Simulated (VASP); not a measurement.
# InSe: formation energy of a vacancy on the In site, part 6 of 9

Wanted: what a vacancy on the In site costs in InSe and how the lattice relaxes round it. The start is a cell from a database of measured crystal structures.

VASP 6.6.1, plane waves and PAW; the level of theory is named at each step.

So far. Step 6 (Reference Se): The run ended after 21 ionic steps, 0.127 eV below its first step, once forces and stress met EDIFFG = -0.02. Step 6 (Reference Se): Energy at zero smearing: -11.54989 eV.

The database entry behind the starting cell differs from later determinations by our own check (c about 1.7 % long), so it need not match the best structure at ambient conditions.

## 7. Relaxing the defect, charge 0, spin collinear

This step: PBEsol, spin-polarised, with small moments to start from; plane waves and PAW (In, Se) (VASP 6.6.1).

System of this step: In15Se16. The cell holds 31 atoms: 15 In and 16 Se. Cell: a = 8.057 Å, b = 8.057 Å, c = 17.014 Å, α = 90.0°, β = 90.0°, γ = 120.0°. It derives from InSe. Nearest the centre at fractional (0.333, 0.167, 0.831): Se20 at 2.62 Å, Se22 at 2.65 Å, Se21 at 2.71 Å, In8 at 2.76 Å, In2 at 4.03 Å, In1 at 4.03 Å, In3 at 4.03 Å, Se24 at 4.45 Å.

Atoms within 3.3 Å of the defect's centre start slightly displaced, with symmetry off, so that a distortion can develop. The atoms relax at the host's fixed cell.

Contents of INCAR:

```
SYSTEM = In15Se16
PREC = Normal
ENCUT = 300
EDIFF = 1E-05
NELM = 120
ISMEAR = 0
SIGMA = 0.05
LREAL = Auto
ALGO = Fast
GGA = PS
NBANDS = 92
ISPIN = 2
MAGMOM = 0 0 0 0 0 0 0 0.6 0 0 0 0 0 0 0 0 0 0 0 0.6 0.6 0.6 0 0 0 0 0 0 0 0 0
LORBIT = 11
LWAVE = True
LCHARG = .TRUE.
NCORE = 4
IBRION = 2
NSW = 50
ISIF = 2
EDIFFG = -0.03
POTIM = 0.4
MAXMIX = 40
ISYM = 0
```

Contents of POSCAR:

```
In15Se16
1.0
    8.0572075960      0.0000000000      0.0000000000
   -4.0286037980      6.9777464618      0.0000000000
    0.0000000000      0.0000000000     17.0140360000
In Se
15 16
Direct
    0.3333333300      0.6666666700      0.8314070600
    0.8333333300      0.1666666700      0.8314070600
    0.8333333300      0.6666666700      0.8314070600
    0.1666666700      0.3333333300      0.3314070600
    0.1666666700      0.8333333300      0.3314070600
    0.6666666700      0.3333333300      0.3314070600
    0.6666666700      0.8333333300      0.3314070600
    0.3369912300      0.1638067400      0.6692127400
    0.3333333300      0.6666666700      0.6685929400
    0.8333333300      0.1666666700      0.6685929400
    0.8333333300      0.6666666700      0.6685929400
    0.1666666700      0.3333333300      0.1685929400
    0.1666666700      0.8333333300      0.1685929400
    0.6666666700      0.3333333300      0.1685929400
    0.6666666700      0.8333333300      0.1685929400
    0.3333333300      0.1666666700      0.4070062300
    0.3333333300      0.6666666700      0.4070062300
    0.8333333300      0.1666666700      0.4070062300
    0.8333333300      0.6666666700      0.4070062300
    0.1667128100      0.3282423600      0.9058394900
    0.1625269400      0.8283039100      0.9100731700
    0.6655273900      0.3347477000      0.9065503100
    0.6666666700      0.8333333300      0.9070062300
    0.3333333300      0.1666666700      0.0929937700
    0.3333333300      0.6666666700      0.0929937700
    0.8333333300      0.1666666700      0.0929937700
    0.8333333300      0.6666666700      0.0929937700
    0.1666666700      0.3333333300      0.5929937700
    0.1666666700      0.8333333300      0.5929937700
    0.6666666700      0.3333333300      0.5929937700
    0.6666666700      0.8333333300      0.5929937700
```

Contents of KPOINTS:

```
Automatic mesh
0
Gamma
2 2 1
0 0 0
```

Potentials, in the order of the species: In and Se (PBE family, release 64).

On the command line:

```sh
> mpirun -np 4 vasp_std
```

The log of the run:

```text
[banner, memory and clock lines left out]
running    4 mpi-ranks, on    1 nodes
[...]
[... a notice as in an earlier step ...]

 LDA part: xc-table for (Slater+PW92), standard interpolation
 POSCAR, INCAR and KPOINTS ok, starting setup
[...]
entering main loop
       N       E                     dE             d eps       ncg     rms          rms(c)
DAV:   1     0.585456163257E+03    0.58546E+03   -0.36552E+04  1488   0.781E+02
DAV:   2    -0.517085247625E+02   -0.63716E+03   -0.61169E+03  1836   0.162E+02
DAV:   3    -0.119604594814E+03   -0.67896E+02   -0.66999E+02  1728   0.578E+01
DAV:   4    -0.121391185926E+03   -0.17866E+01   -0.17719E+01  1768   0.997E+00
[...]
RMM:  18    -0.117242732711E+03   -0.25189E-04   -0.35459E-05  1099   0.924E-03    0.114E-02
RMM:  19    -0.117242743877E+03   -0.11165E-04   -0.16343E-05   907   0.632E-03    0.540E-03
RMM:  20    -0.117242745984E+03   -0.21076E-05   -0.70182E-06   802   0.411E-03
   1 F= -.11724275E+03 E0= -.11723652E+03  d E =-.117243E+03  mag=     1.1187
[... from here on, the cycles between the ionic steps are left out ...]
   2 F= -.11732424E+03 E0= -.11731943E+03  d E =-.814975E-01  mag=     1.0075
   5 F= -.11744953E+03 E0= -.11744472E+03  d E =-.748510E-01  mag=     1.0010
   9 F= -.11758437E+03 E0= -.11757503E+03  d E =-.332221E-01  mag=     0.9955
  13 F= -.11763640E+03 E0= -.11763023E+03  d E =-.364576E-01  mag=     0.9935
  17 F= -.11768040E+03 E0= -.11767533E+03  d E =-.101203E-01  mag=     0.9777
  21 F= -.11768855E+03 E0= -.11768455E+03  d E =-.399876E-02  mag=     0.9711
  25 F= -.11771454E+03 E0= -.11770849E+03  d E =-.243065E-01  mag=     0.7411
  29 F= -.11773485E+03 E0= -.11772889E+03  d E =-.967934E-02  mag=     0.3964
  33 F= -.11775312E+03 E0= -.11774733E+03  d E =-.177379E-01  mag=     0.4047
  37 F= -.11777167E+03 E0= -.11776666E+03  d E =-.860830E-02  mag=     0.4313
  41 F= -.11779008E+03 E0= -.11778560E+03  d E =-.141218E-01  mag=     0.4347
  45 F= -.11780358E+03 E0= -.11779897E+03  d E =-.507123E-02  mag=     0.4362
  49 F= -.11781149E+03 E0= -.11780685E+03  d E =-.444477E-02  mag=     0.4374
  50 F= -.11781322E+03 E0= -.11780863E+03  d E =-.617803E-02  mag=     0.4385
[...]
writing wavefunctions
```

The job ended after 26 min (4 MPI ranks of AMD EPYC 7R43, shared host; peak memory 0.79 GiB).

Parts of OUTCAR (step 7):

```text
 spin component 1
 k-point     1 :       0.0000    0.0000    0.0000
  band No.  band energies     occupation
    ...
     66       1.1401      1.00000
[... 26 lines left out ...]
  Total        2.4483636      1.0836177     -2.9650792      0.0967475     -0.6442113      0.0597525
  in kB        4.1009022      1.8150124     -4.9663782      0.1620478     -1.0790258      0.1000828
  external PRESSURE =       0.3165121 kB  Pullay stress =       0.0000000 kB

 POSITION                                       TOTAL-FORCE (eV/Angst)
 -----------------------------------------------------------------------------------
     -0.04570      4.58447     14.40040         0.020646     -0.039431      0.052682
      6.06664      1.14597     14.43146        -0.032801      0.004092      0.001327
      4.11449      4.58176     14.43607        -0.020482     -0.053155     -0.016699
     -0.00314      2.33284      5.63619        -0.009762      0.002122      0.001522
     -2.01670      5.80727      5.61894         0.000645     -0.007959      0.009535
      4.02853      2.33315      5.63271         0.007696      0.001364     -0.001982
      2.01438      5.81303      5.62223        -0.001486     -0.002663      0.049460
      1.97397      1.29976     10.73131        -0.013331      0.023965     -0.011479
      0.06315      4.82183     11.62363         0.003974      0.023348     -0.024584
      6.02987      1.10641     11.58142        -0.000668      0.012826     -0.002459
      3.96610      4.81199     11.64166        -0.030557      0.013755      0.002445
      0.00409      2.32636      2.86017        -0.002649     -0.001878      0.019002
     -2.01540      5.82011      2.83554        -0.003114     -0.004650      0.011110
      4.02294      2.32970      2.85616        -0.002124     -0.010965      0.005005
[...]
-----------------------------------------------------------------------------------
    total drift:                                0.027608     -0.013650     -0.041118

  FREE ENERGIE OF THE ION-ELECTRON SYSTEM (eV)
  ---------------------------------------------------
  free  energy   TOTEN  =      -117.8132221143 eV

  energy  without entropy=     -117.8040330733  energy(sigma->0) =     -117.80862759

 magnetization (x)
# of ion       s       p       d       tot
------------------------------------------
    1       -0.000  -0.001   0.002   0.001
    2       -0.002   0.010   0.008   0.016
    3       -0.001  -0.001   0.002   0.000
    4        0.000   0.001   0.000   0.001
    5        0.000   0.001   0.000   0.001
    6        0.000   0.001   0.000   0.001
    7        0.000   0.001   0.000   0.001
    8        0.001  -0.000   0.000   0.001
    9        0.003   0.002   0.000   0.005
   10        0.033   0.030   0.001   0.064
   11        0.003   0.002   0.000   0.005
   12       -0.000   0.001   0.000   0.001
   13        0.000   0.000   0.000   0.001
[...]
--------------------------------------------------
tot          0.042   0.251   0.014   0.308

[... 3 parts as in an earlier step ...]

[... 14 further parts left out ...]
[key lines of the parts left out:]
E-fermi :   2.2918
```

The steps of the relaxation (22 of 50):

```csv
step,energy less that of the first step (eV),largest force (eV/Å)
1,0.0000,0.6954
3,-0.1319,0.3155
6,-0.2292,0.3666
8,-0.3084,0.3092
10,-0.3572,0.3937
13,-0.3937,0.2637
15,-0.4263,0.1090
17,-0.4377,0.1160
20,-0.4418,0.0774
22,-0.4475,0.0973
24,-0.4587,0.1180
27,-0.4838,0.3090
29,-0.4921,0.2869
31,-0.4926,0.2823
34,-0.5203,0.1720
36,-0.5333,0.1665
38,-0.5332,0.1672
41,-0.5473,0.1574
43,-0.5555,0.0859
45,-0.5608,0.0753
48,-0.5643,0.0988
50,-0.5705,0.0907
```

The atoms that moved most (Å):

```csv
atom,dx,dy,dz,length
Se20,0.379,-0.260,-0.703,0.840
Se22,-0.322,-0.294,-0.612,0.751
In8,-0.081,0.157,-0.655,0.678
In11,-0.063,0.160,0.266,0.317
In3,0.086,-0.070,0.290,0.311
In9,0.063,0.170,0.248,0.307
Se28,-0.185,0.206,0.080,0.288
In2,0.024,-0.017,0.286,0.287
```

The relaxed structure:

```cif
data_structure
_symmetry_space_group_name_H-M 'P 1'
_symmetry_Int_Tables_number 1
_cell_length_a 8.0572
_cell_length_b 8.0572
_cell_length_c 17.0140
_cell_angle_alpha 90.000
_cell_angle_beta 90.000
_cell_angle_gamma 120.000
_cell_volume 956.55
loop_
_atom_site_label
_atom_site_type_symbol
_atom_site_fract_x
_atom_site_fract_y
_atom_site_fract_z
_atom_site_occupancy
In1 In 0.32284 0.65701 0.84638 1
In2 In 0.83506 0.16423 0.84821 1
In3 In 0.83897 0.65662 0.84848 1
In4 In 0.16677 0.33433 0.33127 1
In5 In 0.16583 0.83226 0.33025 1
In6 In 0.66718 0.33437 0.33106 1
In7 In 0.66655 0.83308 0.33045 1
In8 In 0.33813 0.18627 0.63073 1
In9 In 0.35335 0.69103 0.68318 1
In10 In 0.82766 0.15856 0.68070 1
In11 In 0.83705 0.68962 0.68424 1
In12 In 0.16721 0.33340 0.16811 1
In13 In 0.16691 0.83410 0.16666 1
In14 In 0.66623 0.33388 0.16787 1
In15 In 0.66553 0.83102 0.16713 1
Se16 Se 0.33301 0.16616 0.40703 1
Se17 Se 0.33308 0.66722 0.40696 1
Se18 Se 0.83311 0.16682 0.40650 1
Se19 Se 0.83371 0.66683 0.40704 1
Se20 Se 0.19509 0.29104 0.86450 1
Se21 Se 0.16560 0.82351 0.91833 1
Se22 Se 0.60449 0.29256 0.87058 1
Se23 Se 0.66373 0.82450 0.91683 1
Se24 Se 0.33378 0.16796 0.09230 1
Se25 Se 0.33155 0.66525 0.09194 1
Se26 Se 0.83365 0.16716 0.09313 1
Se27 Se 0.83356 0.66554 0.09165 1
Se28 Se 0.15850 0.36284 0.59771 1
Se29 Se 0.16386 0.82916 0.59772 1
Se30 Se 0.69485 0.35896 0.59955 1
Se31 Se 0.66825 0.83650 0.59417 1
```

The run used up its steps with a largest force of 0.09 eV/Å at its last finished step, so it is continued.

## 8. Going on with the relaxation

The relaxation goes on from where it stopped.

Edit INCAR of step 7 so:

```diff
@@ -17,3 +17,3 @@
 NCORE = 4
-IBRION = 2
+IBRION = 1
 NSW = 50
@@ -21,3 +21,3 @@
 EDIFFG = -0.03
-POTIM = 0.4
+POTIM = 0.3
 MAXMIX = 40
```

Contents of POSCAR:

```
In15Se16
1.0
    8.0572075960      0.0000000000      0.0000000000
   -4.0286037980      6.9777464618      0.0000000000
    0.0000000000      0.0000000000     17.0140360000
In Se
15 16
Direct
    0.3228350096      0.6570130853      0.8463832951
    0.8350609329      0.1642314216      0.8482088008
    0.8389718596      0.6566242788      0.8484801042
    0.1667722032      0.3343250637      0.3312669950
    0.1658295186      0.8322554279      0.3302531179
    0.6671756901      0.3343705655      0.3310628325
    0.6665506751      0.8330814926      0.3304467539
    0.3381297430      0.1862716282      0.6307328679
    0.3533527126      0.6910295387      0.6831791307
    0.8276631082      0.1585621808      0.6806980848
    0.8370517798      0.6896188371      0.6842384727
    0.1672063162      0.3333971987      0.1681063065
    0.1669116148      0.8340958117      0.1666590544
    0.6662349103      0.3338763741      0.1678708833
    0.6655263602      0.8310180714      0.1671316506
    0.3330050231      0.1661626774      0.4070280034
    0.3330764822      0.6672164708      0.4069592713
    0.8331138304      0.1668212385      0.4064957811
    0.8337089641      0.6668274936      0.4070385856
    0.1950945296      0.2910375856      0.8645020501
    0.1655983843      0.8235122041      0.9183329746
    0.6044872474      0.2925617519      0.8705841634
    0.6637286714      0.8244954542      0.9168346931
    0.3337801156      0.1679632578      0.0923039164
    0.3315480522      0.6652473815      0.0919386605
    0.8336533698      0.1671628020      0.0931267920
    0.8335630927      0.6655368575      0.0916456251
    0.1585016778      0.3628352735      0.5977057134
    0.1638595084      0.8291556508      0.5977190317
    0.6948523428      0.3589598439      0.5995528623
    0.6682479740      0.8365004607      0.5941705458
```

KPOINTS is that of step 7.

On the command line:

```sh
> mpirun -np 4 vasp_std
```

The log of the run:

```text
[... set-up lines as in an earlier step ...]
 entering main loop
       N       E                     dE             d eps       ncg     rms          rms(c)
DAV:   1     0.591704333727E+03    0.59170E+03   -0.36541E+04  1472   0.781E+02
DAV:   2    -0.503788437703E+02   -0.64208E+03   -0.61581E+03  1796   0.162E+02
DAV:   3    -0.120013033730E+03   -0.69634E+02   -0.68649E+02  1736   0.583E+01
DAV:   4    -0.121941904608E+03   -0.19289E+01   -0.19106E+01  1776   0.103E+01
[...]
RMM:  15    -0.117813170378E+03   -0.19473E-03   -0.27188E-04  1400   0.267E-02    0.233E-02
RMM:  16    -0.117813207573E+03   -0.37195E-04   -0.94262E-05  1319   0.148E-02    0.146E-02
RMM:  17    -0.117813217144E+03   -0.95707E-05   -0.27888E-05  1030   0.897E-03
   1 F= -.11781322E+03 E0= -.11780863E+03  d E =-.117813E+03  mag=     0.4387
[... from here on, the cycles between the ionic steps are left out ...]
   2 F= -.11781463E+03 E0= -.11781002E+03  d E =-.141229E-02  mag=     0.4377
   5 F= -.11781866E+03 E0= -.11781392E+03  d E =-.161051E-02  mag=     0.4361
   9 F= -.11782227E+03 E0= -.11781729E+03  d E =-.738471E-03  mag=     0.4322
  13 F= -.11782504E+03 E0= -.11781983E+03  d E =-.888838E-03  mag=     0.4277
  17 F= -.11782696E+03 E0= -.11782155E+03  d E =-.960921E-03  mag=     0.4216
  21 F= -.11783003E+03 E0= -.11782422E+03  d E =-.104312E-02  mag=     0.4121
  25 F= -.11783000E+03 E0= -.11782422E+03  d E =0.134581E-02  mag=     0.4135
  29 F= -.11783225E+03 E0= -.11782630E+03  d E =0.247573E-03  mag=     0.4077
  33 F= -.11783270E+03 E0= -.11782670E+03  d E =0.398753E-03  mag=     0.4066
  37 F= -.11783485E+03 E0= -.11782837E+03  d E =-.596468E-03  mag=     0.3863
  41 F= -.11783427E+03 E0= -.11782787E+03  d E =-.939184E-04  mag=     0.3894
  45 F= -.11783456E+03 E0= -.11782812E+03  d E =-.372271E-03  mag=     0.3876
  49 F= -.11783205E+03 E0= -.11782592E+03  d E =-.196591E-03  mag=     0.4016
  50 F= -.11783259E+03 E0= -.11782641E+03  d E =-.542737E-03  mag=     0.3996
 BRION: g(F)=  0.145E-03 g(S)=  0.000E+00 retain N=  2 mean eig= 4.60
 eig:   4.601  4.601
 writing wavefunctions
```

The job ended after 19 min (4 MPI ranks; peak memory 0.73 GiB).

Parts of OUTCAR (step 8):

```text
 spin component 1
 k-point     1 :       0.0000    0.0000    0.0000
  band No.  band energies     occupation
    ...
     66       1.1478      1.00000
[... 13 lines left out ...]
    ...
     67       1.4239      1.00000
     68       1.5446      1.00000
     69       1.6997      1.00000
     70       2.0401      1.00000
     71       2.3044      0.70695
     72       3.5782      0.00000
     73       4.2052      0.00000
     74       4.2222      0.00000
     75       4.2479      0.00000
     76       4.2502      0.00000
    ...

  Total        2.3982787      0.9738600     -2.7881380      0.0553662     -0.7291868      0.1011938
  in kB        4.0170121      1.6311729     -4.6700095      0.0927360     -1.2213560      0.1694952
  external PRESSURE =       0.3260585 kB  Pullay stress =       0.0000000 kB

 POSITION                                       TOTAL-FORCE (eV/Angst)
 -----------------------------------------------------------------------------------
     -0.04766      4.53813     14.40222         0.003275     -0.008868     -0.003518
      6.07360      1.11388     14.43015        -0.002532     -0.010576     -0.000358
      4.12233      4.54292     14.42385        -0.001019     -0.011095     -0.008313
     -0.01036      2.33778      5.64914        -0.000502      0.001732      0.002916
     -2.01861      5.81037      5.63434         0.000817      0.004363      0.003841
      4.03033      2.33488      5.64977         0.000696      0.003881      0.000084
      2.01108      5.81916      5.63029         0.000165      0.003092      0.004925
      1.98099      1.34192     10.71643         0.001518      0.008429      0.019376
      0.05003      4.83814     11.62727        -0.002841      0.005644     -0.002328
      6.03175      1.15184     11.57370         0.000226      0.015140     -0.006894
      3.96532      4.83050     11.64885         0.002876      0.007927     -0.001397
      0.00302      2.32673      2.86910         0.001826     -0.000162      0.003812
     -2.01792      5.82648      2.85158         0.002935     -0.001520      0.000690
      4.01745      2.32665      2.86974        -0.001342      0.001891      0.004737
[...]
-----------------------------------------------------------------------------------
    total drift:                                0.000412      0.022280     -0.026146

  FREE ENERGIE OF THE ION-ELECTRON SYSTEM (eV)
  ---------------------------------------------------
  free  energy   TOTEN  =      -117.8325931196 eV

  energy  without entropy=     -117.8202242466  energy(sigma->0) =     -117.82640868

 magnetization (x)
# of ion       s       p       d       tot
------------------------------------------
    1       -0.000  -0.001   0.002   0.001
    2       -0.002   0.011   0.007   0.016
    3       -0.001  -0.001   0.002   0.000
    4        0.000   0.001   0.000   0.001
    5        0.000   0.001   0.000   0.001
    6        0.000   0.001   0.000   0.001
    7        0.000   0.001   0.000   0.001
    8        0.001   0.000   0.000   0.002
    9        0.002   0.002   0.000   0.004
   10        0.031   0.028   0.001   0.060
   11        0.002   0.002   0.000   0.005
   12       -0.000   0.001   0.000   0.001
   13        0.000   0.000   0.000   0.001
[...]
--------------------------------------------------
tot          0.040   0.229   0.013   0.282

[... 5 parts as in an earlier step ...]

[... 12 further parts left out ...]
[key lines of the parts left out:]
E-fermi :   2.3236
```

Relaxation path (22 of 50):

```csv
step,energy less that of the first step (eV),largest force (eV/Å)
1,0.0000,0.0906
3,-0.0029,0.0583
6,-0.0068,0.0466
8,-0.0083,0.0391
10,-0.0096,0.0373
13,-0.0118,0.0324
15,-0.0140,0.0313
17,-0.0137,0.0312
20,-0.0158,0.0314
22,-0.0158,0.0334
24,-0.0181,0.0366
27,-0.0195,0.0382
29,-0.0190,0.0420
31,-0.0217,0.0380
34,-0.0199,0.0412
36,-0.0210,0.0361
38,-0.0190,0.0409
41,-0.0211,0.0356
43,-0.0192,0.0408
45,-0.0213,0.0370
48,-0.0186,0.0418
50,-0.0194,0.0362
```

The atoms that moved most (Å):

```csv
atom,dx,dy,dz,length
Se20,0.027,-0.053,-0.074,0.095
Se22,-0.004,-0.047,-0.068,0.082
Se30,0.013,0.038,-0.025,0.047
In1,-0.002,-0.046,0.002,0.046
In10,0.002,0.045,-0.008,0.046
Se23,0.006,-0.040,-0.021,0.045
In8,0.007,0.042,-0.015,0.045
Se31,0.002,0.029,0.031,0.042
```

Final coordinates:

```
In Se
1.0
     8.05721    0.00000    0.00000
    -4.02860    6.97775    0.00000
     0.00000    0.00000   17.01404
In Se
15 16
Direct
  0.31927 0.65037 0.84649
  0.83363 0.15963 0.84813
  0.83716 0.65106 0.84776
  0.16623 0.33503 0.33203
  0.16582 0.83270 0.33116
  0.66752 0.33462 0.33207
  0.66658 0.83396 0.33092
  0.34202 0.19231 0.62986
  0.35289 0.69337 0.68339
  0.83115 0.16507 0.68024
  0.83828 0.69227 0.68466
  0.16710 0.33345 0.16863
  0.16706 0.83501 0.16760
  0.66534 0.33344 0.16867
  0.66546 0.83129 0.16744
  0.33285 0.16684 0.40773
  0.33390 0.66836 0.40765
  0.83277 0.16636 0.40766
  0.83340 0.66801 0.40767
  0.19458 0.28341 0.86018
  0.16292 0.81806 0.91818
  0.60065 0.28588 0.86660
  0.66156 0.81876 0.91562
  0.33351 0.16796 0.09239
  0.33181 0.66608 0.09279
  0.83311 0.16713 0.09357
  0.83360 0.66586 0.09271
  0.15997 0.36646 0.59629
  0.16515 0.83396 0.59850
  0.69919 0.36439 0.59809
  0.67062 0.84066 0.59596
```

The run used up its steps with a largest force of 0.04 eV/Å at its last finished step, short of the threshold. The session uses it under a looser, picked bar, without proof that a minimum is near.

## Finishing the relaxation

The relaxation in step 8 stopped after 50 ionic steps without meeting its force threshold of 0.03 eV/Å, because NSW = 50 allowed no more. The sign is a missing line: its log doesn't end with «reached required accuracy». So its last structure isn't yet a minimum, and its CONTCAR becomes the POSCAR of a further run.

The new tries, beside the failed run:

| run | outcome | wall time |
| --- | --- | --- |
| first run | not converged after 50 ionic steps | 19 min |
| a restart from CONTCAR | converged after 125 ionic steps | 35 min |

The first run was on 4 MPI ranks of AMD EPYC 7R43 (Zen 3), shared host. The rerun used another build of VASP 6.6.1, on 8 MPI ranks of AMD EPYC (Zen 3) in a virtual machine, shared host. The input that worked differs from the first in these lines:

```diff
-NSW = 50
+NSW = 200
+KPAR = 2
```

KPAR shares the k points among the ranks. Started by `mpirun -np 8 vasp_std`, it ends with:

```text
DAV:   1    -0.117832595243E+03   -0.23811E-03   -0.74638E-03  1488   0.181E-01    0.513E-02
RMM:   2    -0.117832621314E+03   -0.26071E-04   -0.37114E-04  1445   0.414E-02    0.223E-02
RMM:   3    -0.117832626469E+03   -0.51552E-05   -0.46222E-05   994   0.158E-02
 125 F= -.11783263E+03 E0= -.11782655E+03  d E =-.265862E-03  mag=     0.4040
 BRION: g(F)=  0.159E-03 g(S)=  0.000E+00 retain N=  2 mean eig= 3.94
 eig:   3.937  3.937
 reached required accuracy - stopping structural energy minimisation
 writing wavefunctions
```

Among its results: energy -117.8266 eV; no gap; pressure 0.04 GPa; moment of the cell 0.404 μB. The further steps changed the free energy by 0.0 meV for the cell. Wherever the unfinished run's energy is used above, it is off by that much.

[end of part 6 of 9]

[Lines on the potential files, build, host, timing and source positions are cut from VASP's logs without a mark.]

[Logs are printed without paths, hosts, clocks, repeated set-up lines and the standing remarks that a program may print on its own settings, such as how far it seeks lower states.]

[Hosts, paths, dates, database ids (printed as entryN), source tags and the programs' standing remarks are cut or masked in the printed files.]

[In band tables of VASP the shares of atoms and orbitals are scaled to a sum of 1 inside the atoms' spheres.]

[Runs that stopped without an error message from VASP are left out.]
